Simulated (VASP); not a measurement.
A run of VASP 6.6.1 is set up as follows.

The input INCAR:

```
PREC = Normal ; ENCUT = 520
EDIFF = 1E-5 ; ISMEAR = 0
SIGMA = 0.15 ; LREAL = Auto
LASPH = True ; NELM = 80
ALGO = Fast ; ISIF = 3
LWAVE = False ; LCHARG = False
GGA = PE ; IBRION = 2
NSW = 110 ; EDIFFG = -0.03
ISYM = 0 ; KPAR = 4
```

Contents of KPOINTS:

```
Automatic mesh
0
Gamma
  6 6 2
```

Contents of POSCAR:

```
ScInTeSe
1.0
    4.1596548900      0.0306158000      0.0092732000
   -2.0533133800      3.4603690100     -0.0452942200
    0.0361717000     -0.1831262500     15.9642030900
Sc In Te Se
2 2 2 2
Direct
    0.9750387800      0.9835182900      0.2647928600
    0.9708055500      0.9944543500      0.7243491300
    0.3130682600      0.6539804200      0.5126883200
    0.6061409800      0.2806686400      0.9914576500
    0.3695237800      0.6752798200      0.1626138900
    0.3373966500      0.6478357100      0.8412867400
    0.6877277500      0.3316862400      0.3567082700
    0.6841431500      0.3224725200      0.6464759200
```

Potentials or basis: VASP PAW PBE potentials, release 64 (Sc_sv, In_d, Te, Se).

Run with:

```console
$ cat potpaw_PBE.64/Sc_sv/POTCAR potpaw_PBE.64/In_d/POTCAR potpaw_PBE.64/Te/POTCAR potpaw_PBE.64/Se/POTCAR > POTCAR
$ mpirun -np 4 vasp_std > vasp.out
```

Question: What does it give for the relaxed volume?

Answer: 28.39 Å³/atom.

Question: What does it give for the band gap on the k mesh?

Answer: None (metal or under the smearing width).

Question: Estimate the space group after relaxing (to 0.05 Å).

Answer: Cm (No. 8).

Question: What does it give for the relaxed cell?

Answer: a = 4.067 Å, b = 4.074 Å, c = 15.829 Å, α = 90.07°, β = 90.01°, γ = 120.02°.

Forces in eV/Å, atoms in the order of the input:
```
Sc  -0.001 -0.004 -0.025
Sc   0.005  0.003 -0.019
In   0.000  0.010  0.004
In   0.002 -0.004  0.011
Te  -0.001 -0.004  0.027
Te   0.009  0.005 -0.009
Se  -0.015 -0.005  0.010
Se   0.001  0.000  0.001
```

Spin-orbit coupling is left out, which matters for the levels of Te.

Cost: the PBE cell relaxation behind this (8 atoms in its input) needed 8.4 min of wall time on 4 MPI ranks of Intel Xeon 6975P-C (Granite Rapids). The host was shared with other jobs.

Refining the calculation:

There is a warning in the output of the VASP run above:

```
You have a (more or less) 'small supercell' and for smaller cells
it is recommended to use the reciprocal-space projection scheme!
The real-space optimization is not efficient for small cells and it
is also less accurate ...
Therefore, set LREAL=.FALSE. in the INCAR file.
```

LREAL = Auto evaluates the projectors on a real-space grid. That approximation is meant to save time in large cells, and LREAL = .FALSE. avoids its error.

The run was repeated with this line in the INCAR, and nothing else changed:

```
LREAL = .FALSE.
```

The warning no longer appears.

|  | first run | second run |
| --- | --- | --- |
| relaxed volume per atom (Å³) | 28.39 | 28.34 |
| relaxed length of the first cell vector (Å) | 4.067 | 4.067 |
| relaxed length of the second cell vector (Å) | 4.074 | 4.068 |
| relaxed length of the third cell vector (Å) | 15.829 | 15.823 |

Here the values hardly move, which could only be known by checking.

Both runs used VASP 6.6.1, the later one in a build with local bug fixes. The second took 57 min on one core of an Intel Xeon 6975P-C, on a shared host.
